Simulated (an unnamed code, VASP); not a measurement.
## HfTiS3: VASP beside the unnamed code

```xyz
5
Lattice="4.5170 0.0000 0.0000 0.0000 4.5170 0.0000 0.0000 0.0000 4.5170" Properties=species:S:1:pos:R:3 pbc="T T T"
Hf    0.0000    0.0000    0.0000
Ti    2.2585    2.2585    2.2585
S     0.0000    2.2585    2.2585
S     2.2585    0.0000    2.2585
S     2.2585    2.2585    0.0000
```

Alike in both runs: task relaxation of cell and atoms; functional PBE; k mesh 4 × 4 × 4; occupations gaussian, width 0.1 eV; collinear spin.

|  | VASP | unnamed code |
| --- | --- | --- |
| version | VASP 6.6.1 | unnamed code |
| potentials or method | VASP PAW PBE potentials, release 64 (Hf_pv, Ti_sv, S), cutoff 600 eV | scalar-relativistic, plane waves, PAW |
| valence electrons in the cell | 40 | 56 |

```tsv
	VASP	unnamed code	unnamed code less VASP
gap on the k mesh at the Fermi level, each at its own relaxed structure (eV)	none	none	-
net moment per atom (μB)	0.00	0.07	+0.072
size of the moment on the site where the two differ most (μB)	0.00	0.22	+0.218
relaxed volume (Å³/atom)	19.51	19.48	-0.022
relaxed length of the cell vector where the two differ most in proportion (Å)	4.603	4.601	-0.0017
```

Site moments also hang on the region over which each program counts them. A gap of «none» marks a metal or a gap that the smearing closes. VASP's potentials hold 40 valence electrons a cell and the unnamed code's 56, so a difference there can come from the potentials and not from the codes.

Neither program's run includes spin-orbit coupling. Noted on VASP's run: too few bands were computed for a metal, which may touch its energy and stress.

Time and hardware:

- unnamed code: 28 s of wall time on 1 thread of an Arm Neoverse V2, started by `dft run input.yaml --threads 1 --pin off --max-ram 2560MiB --backend cpu --events-out ev --progress --plain --runs-dir out`.

Each run was timed once on a shared host, so it is rough. The unnamed code's time covers its whole relaxation, of 4 steps. The unnamed code was a development build.

Checking the settings:

The output of the VASP run above holds a warning:

```
Your highest band is occupied at some k-points! Unless you are
performing a calculation for an insulator or semiconductor, without
unoccupied bands, you have included TOO FEW BANDS!! Please increase
the parameter NBANDS in file INCAR to ensure that the highest band
is unoccupied at all k-points. It is always recommended to include
a few unoccupied bands to accelerate the convergence of
molecular-dynamics runs (even for insulators or semiconductors),
since the presence of unoccupied bands improves wavefunction
prediction and helps to suppress 'band-crossings'.
```

With 24 bands the highest one wasn't always empty. A run without an empty band can't tell whether further states should be occupied, and if they should, its results are off.

So the calculation was run again with this line in the INCAR, and nothing else changed:

```
NBANDS = 34
```

The warning no longer appears.

|  | first run | second run |
| --- | --- | --- |
| energy per atom, σ → 0 (eV) | -6.4621 | -6.4660 |
| relaxed volume per atom (Å³) | 19.51 | 19.45 |
| relaxed length of the first cell vector (Å) | 4.603 | 4.599 |

With the change the energy per atom falls by 0.0039 eV. As far as this setting goes, the second run's values are the better ones. The other settings and the input cell are as before, and weren't tested.

Both runs used VASP 6.6.1, the later one in a build with local bug fixes that don't change this comparison.
